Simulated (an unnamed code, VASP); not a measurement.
# ZrSe2: VASP beside the unnamed code

One calculation is typed for both programs; each brings its own data sets. How far apart do they land? The cell is taken from a series of runs on this material, whose earlier steps may have relaxed, scaled, displaced or heated it; both programs get it as it stands.

Method: plane waves, with VASP 6.6.1 beside it; LDA, in the unnamed code.

## Step 1: The structure

The cell holds 3 atoms: 1 Zr and 2 Se. Cell: a = 3.721 Å, b = 3.640 Å, c = 30.460 Å, α = 90.0°, β = 90.0°, γ = 120.7°. Vacuum lies along c.

As a file:

```
Zr Se
1.0
     3.72147    0.00000    0.00000
    -1.86074    3.12902    0.00000
     0.00000    0.00000   30.46000
Zr Se
1 2
Direct
  0.33114 0.66227 0.32830
  0.66777 0.33553 0.38271
  0.66777 0.33553 0.27389
```

## Step 2: VASP: zone-centre phonons, LDA, pair 1

Second derivatives magnify differences that forces hide, and they need a tight electronic threshold.

Lines of VASP's logs that name or quote its potential files are left out.

The input, INCAR:

```
SYSTEM = ZrSe2
PREC = Accurate
ENCUT = 500
EDIFF = 1E-08
NELM = 120
ISMEAR = 0
SIGMA = 0.01
LREAL = .FALSE.
ALGO = Normal
GGA = CA
NBANDS = 18
LASPH = .TRUE.
LORBIT = 11
LWAVE = .FALSE.
LCHARG = .FALSE.
ISIF = 2
LDIPOL = .TRUE.
IDIPOL = 3
DIPOL = 0.5 0.5 0.328
LVHAR = .TRUE.
IBRION = 8
GGA_COMPAT = .FALSE.
EFERMI = MIDGAP
NELMDL = -8
KPAR = 2
```

The input, POSCAR:

```
ZrSe2
1.0
    3.7214716623      0.0000000000      0.0000000000
   -1.8607358312      3.1290184457      0.0000000000
    0.0000000000      0.0000000000     30.4600000000
Zr Se
1 2
Direct
    0.3311356092      0.6622712185      0.3282994091
    0.6677655287      0.3355310574      0.3827109489
    0.6677655287      0.3355310574      0.2738878693
```

The input, KPOINTS:

```
Automatic mesh
0
Gamma
9 9 1
0 0 0
```

The projector-augmented-wave data sets are Zr_sv and Se (LDA family, release 64).

Launch:

```console
> mpirun -np 2 vasp_std
```

Numbers of over 12 decimals in the logs are rounded to 6 here.

What it wrote:

```text
[banner, memory and clock lines left out]
running    2 mpi-ranks, on    1 nodes
 distrk:  each k-point on    1 cores,    2 groups
 distr:  one band on    1 cores,    1 groups

 POSCAR found type information on POSCAR ZrSe
 POSCAR found :  2 types and       3 ions
 LDA part: xc-table for (Slater(with rela. corr.)+CA(PZ))
 , standard interpolation
 POSCAR, INCAR and KPOINTS ok, starting setup
 FFT: planning ... GRIDC
 FFT: planning ... GRID_SOFT
 FFT: planning ... GRID
 WAVECAR not read
 entering main loop
       N       E                     dE             d eps       ncg     rms          rms(c)
DAV:   1     0.163622594982E+03    0.16362E+03   -0.95987E+03  1172   0.925E+02
DAV:   2    -0.187894649138E+01   -0.16550E+03   -0.16194E+03  1242   0.210E+02
DAV:   3    -0.219387321114E+02   -0.20060E+02   -0.20013E+02  1664   0.668E+01
DAV:   4    -0.226352640655E+02   -0.69653E+00   -0.69537E+00  1292   0.106E+01
DAV:   5    -0.226560832014E+02   -0.20819E-01   -0.20790E-01  1448   0.174E+00
DAV:   6    -0.226563981334E+02   -0.31493E-03   -0.31488E-03  1272   0.231E-01
DAV:   7    -0.226564055850E+02   -0.74516E-05   -0.74510E-05  1344   0.324E-02
DAV:   8    -0.226564058312E+02   -0.24622E-06   -0.24611E-06  1292   0.498E-03    0.137E+01
DAV:   9    -0.211490808207E+02    0.15073E+01   -0.58772E+00  1038   0.129E+01    0.573E+00
DAV:  10    -0.210501239272E+02    0.98957E-01   -0.69485E-01  1020   0.450E+00    0.237E+00
DAV:  11    -0.210325945932E+02    0.17529E-01   -0.12464E-01  1262   0.185E+00    0.446E-01
DAV:  12    -0.210308154239E+02    0.17792E-02   -0.88168E-03  1194   0.676E-01    0.181E-01
DAV:  13    -0.210306353537E+02    0.18007E-03   -0.14859E-03  1154   0.261E-01    0.590E-02
DAV:  14    -0.210306913508E+02   -0.55997E-04   -0.11262E-04  1100   0.625E-02    0.355E-02
[...]
DAV:  22    -0.210314727948E+02   -0.37274E-05   -0.73655E-08  1080   0.124E-03    0.572E-04
DAV:  23    -0.210314767413E+02   -0.39465E-05   -0.11525E-07   902   0.743E-04    0.299E-04
DAV:  24    -0.210314788215E+02   -0.20802E-05   -0.62490E-08  1054   0.557E-04    0.380E-04
DAV:  25    -0.210314794970E+02   -0.67558E-06   -0.52190E-09  1000   0.280E-04    0.646E-05
DAV:  26    -0.210314798428E+02   -0.34575E-06   -0.23384E-09   972   0.181E-04    0.129E-04
DAV:  27    -0.210314799274E+02   -0.84597E-07    0.69499E-10   824   0.100E-04    0.459E-05
DAV:  28    -0.210314799454E+02   -0.18036E-07    0.10731E-09   626   0.358E-05    0.100E-05
DAV:  29    -0.210314799526E+02   -0.72221E-08    0.10872E-09   562   0.236E-05
   1 F= -.21031480E+02 E0= -.21031480E+02  d E =0.000000E+00
 Linear response reoptimize wavefunctions to high precision
DAV:   1    -0.210314799540E+02   -0.13868E-08    0.11409E-09   712   0.131E-05
DAV:   2    -0.210314799540E+02    0.21828E-10    0.11410E-09   546   0.461E-06
DAV:   3    -0.210314799540E+02   -0.14552E-10    0.11483E-09   532   0.237E-06
 Linear response DOF=           6
 Linear response progress:
  Degree of freedom:   1/  6
       N       E                     dE             d eps       ncg     rms          rms(c)
RMM:   1    -0.694148925514E+00   -0.69415E+00    0.28940E+00  1678   0.137E+01
RMM:   2    -0.644198738449E+00    0.49950E-01   -0.18233E-01  2340   0.259E+00    0.204E-01
RMM:   3    -0.646109918192E+00   -0.19112E-02   -0.35206E-02  2641   0.748E-01    0.850E-02
RMM:   4    -0.648185838669E+00   -0.20759E-02   -0.61839E-03  3395   0.262E-01    0.495E-02
RMM:   5    -0.648570183420E+00   -0.38434E-03   -0.79828E-04  3318   0.945E-02    0.154E-02
RMM:   6    -0.648522188718E+00    0.47995E-04   -0.11238E-04  3426   0.399E-02    0.237E-03
RMM:   7    -0.648490587662E+00    0.31601E-04   -0.47749E-05  3503   0.185E-02    0.157E-03
RMM:   8    -0.648484212379E+00    0.63753E-05   -0.51483E-05  3575   0.102E-02    0.284E-04
RMM:   9    -0.648491618629E+00   -0.74062E-05   -0.35492E-05  3570   0.614E-03    0.319E-04
RMM:  10    -0.648491810676E+00   -0.19205E-06   -0.31553E-05  3667   0.414E-03    0.180E-04
RMM:  11    -0.648492218866E+00   -0.40819E-06   -0.24935E-05  3678   0.301E-03    0.425E-05
RMM:  12    -0.648492841096E+00   -0.62223E-06   -0.21295E-05  3724   0.224E-03    0.109E-04
RMM:  13    -0.648493855669E+00   -0.10146E-05   -0.18770E-05  3553   0.180E-03    0.640E-05
[...]
RMM:  31    -0.645358509512E+00    0.68870E-08   -0.38534E-07  2046   0.135E-04    0.220E-05
RMM:  32    -0.645358531821E+00   -0.22309E-07   -0.33673E-07  1719   0.123E-04    0.241E-05
RMM:  33    -0.645358532756E+00   -0.93421E-09   -0.30317E-07  1563   0.113E-04    0.259E-05
RMM:  34    -0.645358560143E+00   -0.27387E-07   -0.26374E-07  1609   0.104E-04    0.265E-05
RMM:  35    -0.645358531141E+00    0.29002E-07   -0.23847E-07  1576   0.959E-05    0.285E-05
 first order change of Fermi-energy   0.43966E+00
 force on displaced ion       1 direction 2 :   0.000  -7.548   0.000
 Linear response progress:
  Degree of freedom:   3/  6
       N       E                     dE             d eps       ncg     rms          rms(c)
RMM:   1    -0.827511307047E+00   -0.82751E+00    0.36339E+00  1053   0.150E+01
RMM:   2    -0.805690093038E+00    0.21821E-01   -0.20497E-01  1483   0.238E+00    0.487E-01
RMM:   3    -0.786834705998E+00    0.18855E-01   -0.84272E-02  1581   0.103E+00    0.369E-01
[...]
RMM:  12    -0.782191955919E+00   -0.16722E-04   -0.19116E-06  1853   0.326E-03    0.298E-04
RMM:  13    -0.782189553749E+00    0.24022E-05    0.14283E-06  1959   0.204E-03    0.121E-04
RMM:  14    -0.782187455527E+00    0.20982E-05   -0.20486E-06  1999   0.139E-03    0.126E-04
[...]
RMM:  33    -0.782172141750E+00   -0.11283E-07   -0.30098E-07   920   0.763E-05    0.115E-05
RMM:  34    -0.782172118502E+00    0.23248E-07   -0.30347E-07  1404   0.693E-05    0.122E-05
RMM:  35    -0.782172109392E+00    0.91107E-08   -0.26381E-07  1113   0.619E-05    0.135E-05
RMM:  36    -0.782172121104E+00   -0.11713E-07   -0.24758E-07   795   0.552E-05    0.156E-05
RMM:  37    -0.782172119037E+00    0.20672E-08   -0.22213E-07   729   0.496E-05    0.169E-05
RMM:  38    -0.782172119397E+00   -0.35991E-09   -0.19708E-07   755   0.447E-05    0.181E-05
RMM:  39    -0.782172116523E+00    0.28740E-08   -0.18322E-07   707   0.404E-05    0.191E-05
RMM:  40    -0.782172109463E+00    0.70603E-08   -0.16726E-07   931   0.367E-05    0.198E-05
 first order change of Fermi-energy   0.35359E+00
 force on displaced ion       1 direction 3 :   0.000  -0.007 -38.345
 Linear response progress:
  Degree of freedom:   4/  6
       N       E                     dE             d eps       ncg     rms          rms(c)
RMM:   1    -0.854018174850E-01   -0.85402E-01   -0.20029E-02  3779   0.130E+00
RMM:   2    -0.789494688871E-01    0.64523E-02   -0.69643E-03  2833   0.390E-01    0.932E-02
RMM:   3    -0.792398977590E-01   -0.29043E-03   -0.85811E-04  3128   0.132E-01    0.517E-02
RMM:   4    -0.796256677859E-01   -0.38577E-03   -0.27862E-04  3030   0.763E-02    0.986E-03
RMM:   5    -0.796281264615E-01   -0.24587E-05   -0.79187E-05  3462   0.310E-02    0.551E-03
RMM:   6    -0.796294563965E-01   -0.13299E-05   -0.15865E-05  3523   0.131E-02    0.252E-03
RMM:   7    -0.796358662990E-01   -0.64099E-05   -0.30315E-06  3570   0.582E-03    0.150E-03
RMM:   8    -0.796379889642E-01   -0.21227E-05   -0.13401E-06  3628   0.283E-03    0.330E-04
RMM:   9    -0.796382184775E-01   -0.22951E-06    0.25475E-06  3706   0.134E-03    0.265E-04
RMM:  10    -0.796383967269E-01   -0.17825E-06   -0.34246E-07  3742   0.698E-04    0.668E-05
RMM:  11    -0.796384906862E-01   -0.93959E-07    0.14444E-06  3820   0.370E-04    0.351E-05
RMM:  12    -0.796384575597E-01    0.33126E-07   -0.19872E-08  3873   0.195E-04    0.868E-06
RMM:  13    -0.796384486994E-01    0.88603E-08    0.36047E-07  3849   0.106E-04    0.320E-06
RMM:  14    -0.796384458688E-01    0.28307E-08   -0.33019E-08  3896   0.588E-05    0.391E-06
 first order change of Fermi-energy  -0.66677E-04
 force on displaced ion       2 direction 1 :  -2.562   0.033  -0.005
 Linear response progress:
  Degree of freedom:   5/  6
       N       E                     dE             d eps       ncg     rms          rms(c)
RMM:   1    -0.844532717385E-01   -0.84453E-01   -0.19926E-02  2290   0.130E+00
RMM:   2    -0.782928888814E-01    0.61604E-02   -0.71977E-03  1749   0.388E-01    0.927E-02
RMM:   3    -0.785951800592E-01   -0.30229E-03   -0.84883E-04  1903   0.131E-01    0.516E-02
RMM:   4    -0.789860406427E-01   -0.39086E-03   -0.28255E-04  1856   0.755E-02    0.985E-03
RMM:   5    -0.789887118970E-01   -0.26713E-05   -0.81518E-05  2126   0.311E-02    0.548E-03
RMM:   6    -0.789905921345E-01   -0.18802E-05   -0.16705E-05  2170   0.132E-02    0.254E-03
RMM:   7    -0.789966803807E-01   -0.60882E-05   -0.27386E-06  2184   0.586E-03    0.148E-03
RMM:   8    -0.789987247262E-01   -0.20443E-05   -0.26502E-06  2215   0.279E-03    0.310E-04
RMM:   9    -0.789991013588E-01   -0.37663E-06    0.61906E-06  2273   0.130E-03    0.224E-04
RMM:  10    -0.789991523794E-01   -0.51021E-07   -0.99649E-07  2306   0.648E-04    0.665E-05
RMM:  11    -0.789992203505E-01   -0.67971E-07    0.27537E-06  2327   0.333E-04    0.338E-05
RMM:  12    -0.789991451538E-01    0.75197E-07   -0.19733E-07  2341   0.171E-04    0.128E-05
RMM:  13    -0.789991574080E-01   -0.12254E-07    0.66988E-07  2277   0.919E-05    0.422E-06
RMM:  14    -0.789991621899E-01   -0.47818E-08   -0.39268E-08  2287   0.497E-05    0.580E-06
 first order change of Fermi-energy  -0.21921E+00
 force on displaced ion       2 direction 2 :   0.000  -2.192  -0.195
 Linear response progress:
  Degree of freedom:   6/  6
       N       E                     dE             d eps       ncg     rms          rms(c)
RMM:   1    -0.148764703715E+00   -0.14876E+00   -0.12567E-01  2325   0.165E+00
RMM:   2    -0.115341052393E+00    0.33424E-01   -0.17778E-02  1750   0.604E-01    0.230E-01
RMM:   3    -0.112925880397E+00    0.24152E-02   -0.92430E-03  1642   0.305E-01    0.171E-01
RMM:   4    -0.111926821678E+00    0.99906E-03   -0.84514E-04  1695   0.123E-01    0.857E-02
RMM:   5    -0.112089378067E+00   -0.16256E-03   -0.24667E-04  1850   0.629E-02    0.156E-02
RMM:   6    -0.112171215087E+00   -0.81837E-04   -0.57499E-05  2034   0.266E-02    0.721E-03
RMM:   7    -0.112224432634E+00   -0.53218E-04   -0.98341E-06  2074   0.135E-02    0.399E-03
RMM:   8    -0.112279144579E+00   -0.54712E-04   -0.15357E-06  1947   0.827E-03    0.157E-03
RMM:   9    -0.112305296858E+00   -0.26152E-04    0.32429E-07  2106   0.405E-03    0.976E-04
RMM:  10    -0.112349547942E+00   -0.44251E-04   -0.59873E-07  1972   0.354E-03    0.516E-04
RMM:  11    -0.112365403686E+00   -0.15856E-04   -0.21206E-06  2082   0.201E-03    0.269E-04
RMM:  12    -0.112370505491E+00   -0.51018E-05   -0.15188E-06  2046   0.134E-03    0.250E-04
RMM:  13    -0.112371662156E+00   -0.11567E-05   -0.56009E-09  2026   0.816E-04    0.132E-04
RMM:  14    -0.112371283564E+00    0.37859E-06    0.96441E-07  2095   0.522E-04    0.638E-05
RMM:  15    -0.112370599698E+00    0.68387E-06    0.14543E-07  2121   0.306E-04    0.419E-05
RMM:  16    -0.112369513089E+00    0.10866E-05   -0.48944E-08  2165   0.157E-04    0.200E-05
RMM:  17    -0.112368832073E+00    0.68102E-06    0.40549E-07  2021   0.123E-04    0.197E-05
RMM:  18    -0.112368425576E+00    0.40650E-06    0.22915E-07  2121   0.649E-05    0.585E-06
RMM:  19    -0.112368277679E+00    0.14790E-06    0.87998E-08  2068   0.371E-05    0.243E-06
RMM:  20    -0.112368254110E+00    0.23569E-07   -0.14866E-08  2095   0.204E-05    0.188E-06
RMM:  21    -0.112368259448E+00   -0.53376E-08    0.39471E-08  2075   0.979E-06    0.142E-06
 first order change of Fermi-energy  -0.20518E-01
 force on displaced ion       2 direction 3 :   0.000  -0.163  -3.843
 Linear response finished
```

OUTCAR, selected parts (step 2):

```text
ion  position               nearest neighbor table
   1  0.331  0.662  0.328-   2 2.68   3 2.68   2 2.69   3 2.69   2 2.69   3 2.69
   2  0.668  0.336  0.383-   1 2.68   1 2.69   1 2.69
   3  0.668  0.336  0.274-   1 2.68   1 2.69   1 2.69

  LATTYP: Found a base centered orthorhombic cell.
 ALAT       =     3.7214716623
 B/A-ratio  =     1.6816027258
 C/A-ratio  =     8.1849340164

 Subroutine GETGRP returns: Found  4 space group operations
 (whereof  2 operations were pure point group operations)

The static configuration has the point symmetry C_1h.
 The point group associated with its full space group is C_2v.

 Found     25 irreducible k-points:

   k-points           NKPTS =     25   k-points in BZ     NKDIM =     25   number of bands    NBANDS=     18

   dimension x,y,z NGX =    28 NGY =   28 NGZ =  224
   dimension x,y,z NGXF=    56 NGYF=   56 NGZF=  448

   ENCUT  =  500.0 eV  36.75 Ry    6.06 a.u.   6.79  6.64 55.54*2*pi/ulx,y,z

   NELECT =      24.0000    total number of electrons

 k-points in reciprocal lattice and weights: Automatic mesh
   0.00000000  0.00000000  0.00000000       0.012
   0.11111111 -0.00000000  0.00000000       0.049
   0.22222222  0.00000000  0.00000000       0.049
   0.33333333  0.00000000  0.00000000       0.049
   0.44444444  0.00000000  0.00000000       0.049
   0.00000000  0.11111111  0.00000000       0.025
   0.11111111  0.11111111  0.00000000       0.049
   0.22222222  0.11111111  0.00000000       0.049
   0.33333333  0.11111111  0.00000000       0.049
[...]
0.00000000  0.44444444  0.00000000       0.025
   0.11111111  0.44444444  0.00000000       0.025

 dipolmoment           0.000000      0.000000      0.000000 electrons x Angstroem

 average (electrostatic) potential at core
       1 -87.5660       2 -67.3918       3 -67.3918

  Total       -1.4676328     -0.5550271      0.1240813      0.0000000      0.0000000      0.0000000
  in kB       -6.6294159     -2.5071022      0.5604853      0.0000000      0.0000000      0.0000000
  external PRESSURE =      -2.8586776 kB  Pullay stress =       0.0000000 kB

  energy-cutoff  :      500.00
  volume of cell :      354.69
      direct lattice vectors                 reciprocal lattice vectors
     3.721471662  0.000000000  0.000000000     0.268710900  0.159794520  0.000000000
    -1.860735831  3.129018446  0.000000000     0.000000000  0.319589040  0.000000000
     0.000000000  0.000000000 30.460000000     0.000000000  0.000000000  0.032829941

 POSITION                                       TOTAL-FORCE (eV/Angst)
 -----------------------------------------------------------------------------------
     -0.00000      2.07226     10.00000         0.000000     -0.002100      0.000000
      1.86074      1.04988     11.65738        -0.000000      0.001050      0.040223
      1.86074      1.04988      8.34262        -0.000000      0.001050     -0.040223
 -----------------------------------------------------------------------------------
    total drift:                               -0.000000     -0.000241      0.000002

 Eigenvectors and eigenvalues of the dynamical matrix
 ----------------------------------------------------

   1 f  =   10.418438 THz    65.460978 2PiTHz  347.521692 cm-1    43.087179 meV
             X         Y         Z           dx          dy          dz
     -0.000000  2.072259 10.000000     0.000000   -0.000000   -0.977806
      1.860736  1.049883 11.657376    -0.000000    0.004744    0.148071
      1.860736  1.049883  8.342624     0.000000   -0.004744    0.148071

   2 f  =    6.479113 THz    40.709470 2PiTHz  216.119960 cm-1    26.795448 meV
             X         Y         Z           dx          dy          dz
     -0.000000  2.072259 10.000000     0.000000   -0.066943   -0.000000
      1.860736  1.049883 11.657376    -0.000000    0.036212    0.704591
      1.860736  1.049883  8.342624    -0.000000    0.036212   -0.704591

   3 f  =    5.900975 THz    37.076920 2PiTHz  196.835339 cm-1    24.404461 meV
             X         Y         Z           dx          dy          dz
     -0.000000  2.072259 10.000000    -0.796675    0.000000   -0.000000
      1.860736  1.049883 11.657376     0.427381   -0.000000    0.000000
      1.860736  1.049883  8.342624     0.427381   -0.000000   -0.000000

   4 f  =    5.642189 THz    35.450921 2PiTHz  188.203179 cm-1    23.334210 meV
             X         Y         Z           dx          dy          dz
     -0.000000  2.072259 10.000000    -0.000000   -0.793295    0.000000
      1.860736  1.049883 11.657376     0.000000    0.426368   -0.059598
      1.860736  1.049883  8.342624     0.000000    0.426368    0.059598

   5 f  =    1.771376 THz    11.129881 2PiTHz   59.086730 cm-1     7.325818 meV
             X         Y         Z           dx          dy          dz
     -0.000000  2.072259 10.000000     0.000000   -0.000000    0.000000
      1.860736  1.049883 11.657376    -0.707107    0.000000    0.000000
      1.860736  1.049883  8.342624     0.707107   -0.000000    0.000000

   6 f  =    1.374675 THz     8.637335 2PiTHz   45.854208 cm-1     5.685195 meV
             X         Y         Z           dx          dy          dz
     -0.000000  2.072259 10.000000    -0.000000    0.000000   -0.010169
      1.860736  1.049883 11.657376    -0.000000   -0.706986   -0.010925
      1.860736  1.049883  8.342624     0.000000    0.706986   -0.010925

   7 f/i=    0.001719 THz     0.010801 2PiTHz    0.057342 cm-1     0.007110 meV
             X         Y         Z           dx          dy          dz
     -0.000000  2.072259 10.000000    -0.000000    0.605146   -0.000000
      1.860736  1.049883 11.657376    -0.000000    0.562938   -0.000184
      1.860736  1.049883  8.342624    -0.000000    0.562938    0.000184

   8 f/i=    0.005155 THz     0.032390 2PiTHz    0.171953 cm-1     0.021319 meV
             X         Y         Z           dx          dy          dz
     -0.000000  2.072259 10.000000     0.604407    0.000000   -0.000000
      1.860736  1.049883 11.657376     0.563335    0.000000   -0.000000
      1.860736  1.049883  8.342624     0.563335    0.000000    0.000000

   9 f/i=    4.892079 THz    30.737839 2PiTHz  163.182189 cm-1    20.232004 meV
             X         Y         Z           dx          dy          dz
     -0.000000  2.072259 10.000000     0.000000    0.000000   -0.209265
      1.860736  1.049883 11.657376    -0.000000    0.012188   -0.691343
      1.860736  1.049883  8.342624     0.000000   -0.012188   -0.691343

 ELASTIC MODULI CONTR FROM IONIC RELAXATION (kBar)
 Direction    XX          YY          ZZ          XY          YZ          ZX
 --------------------------------------------------------------------------------
 XX         -50.1117    -10.1951   -105.5797      0.0000      0.0000      0.0000
 YY         -10.1951    -58.8484   -102.2413      0.0000      0.0000     -0.0000
 ZZ        -105.5797   -102.2413   -337.3275      0.0000      0.0000      0.0000
 XY           0.0000      0.0000      0.0000    -14.3602     -0.0000     -0.0000
 YZ           0.0000      0.0000      0.0000     -0.0000    -18.7952      0.0000
 ZX           0.0000     -0.0000      0.0000     -0.0000      0.0000    -17.9870
 --------------------------------------------------------------------------------

 vacuum level on the upper side and lower side of the slab         2.202         2.202
```

The gap is read on the k-mesh alone, so it is an upper bound where the band edges lie off the mesh. Energies printed during the response cycles are not total energies of the cell.

## Correction: the dipole correction in a response run

The input of VASP's phonon run in step 2 combines linear response (IBRION = 8) with the dipole correction (LDIPOL). VASP doesn't warn of that, but in this version the combination can spoil the modes that move atoms along the normal. The modes show it: a free slab can be moved in any direction at no cost, so three of them must be zero, yet only two lie within 10 cm⁻¹ of zero.

The rerun leaves the dipole correction out. Changes to INCAR:

```diff
-LDIPOL = .TRUE.
-IDIPOL = 3
-DIPOL = 0.5 0.5 0.328
-LVHAR = .TRUE.
-KPAR = 2
+KPAR = 8
```

KPAR shares the k points among the ranks. Before and after:

| run | LDIPOL |
| --- | --- |
| first run | on |
| rerun | off |
| finite displacements | on |

The modes in cm⁻¹, with imaginary ones negative and each column sorted, so that a row need not be the same vibration throughout:

| no. | first run | rerun | finite displacements |
| --- | --- | --- | --- |
| 1 | -163.2 | -0.1 | -0.1 |
| 2 | -0.2 | -0.1 | 0.0 |
| 3 | -0.1 | -0.1 | 0.0 |
| 4 | 45.9 | 45.7 | 45.7 |
| 5 | 59.1 | 59.1 | 59.2 |
| 6 | 188.2 | 188.2 | 188.2 |
| 7 | 196.8 | 196.7 | 196.7 |
| 8 | 216.1 | 216.0 | 216.0 |
| 9 | 347.5 | 249.5 | 250.3 |

Finite displacements (IBRION = 6) are an independent check, and do work with the dipole correction. Row by row, the rerun and that check differ by at most 0.8 cm⁻¹. The first run was on 2 MPI ranks of Intel Xeon Platinum 8259CL at 2.50GHz (Skylake/Cascade Lake), shared host. The new runs used another build of VASP 6.6.1, on 8 MPI ranks of AMD EPYC (Zen 4) in a virtual machine, shared host.

Row by row, the first run and the rerun differ most at no. 1 (-163.2 against -0.1 cm⁻¹) and no. 9 (347.5 against 249.5 cm⁻¹). The new values replace the first ones. The other numbers above are still those of the first settings.

(Part 1 of 2 ends here.)

[Lines on the potential files, build, host, timing and source positions are cut from VASP's logs without a mark.]

[Logs are printed without paths, hosts, clocks, repeated set-up lines and the standing remarks that a program may print on its own settings, such as how far it seeks lower states.]

[Hosts, paths, dates, database ids (printed as entryN), source tags and the programs' standing remarks are cut or masked in the printed files.]

[VASP runs that did not converge can be left out without a line of their own.]
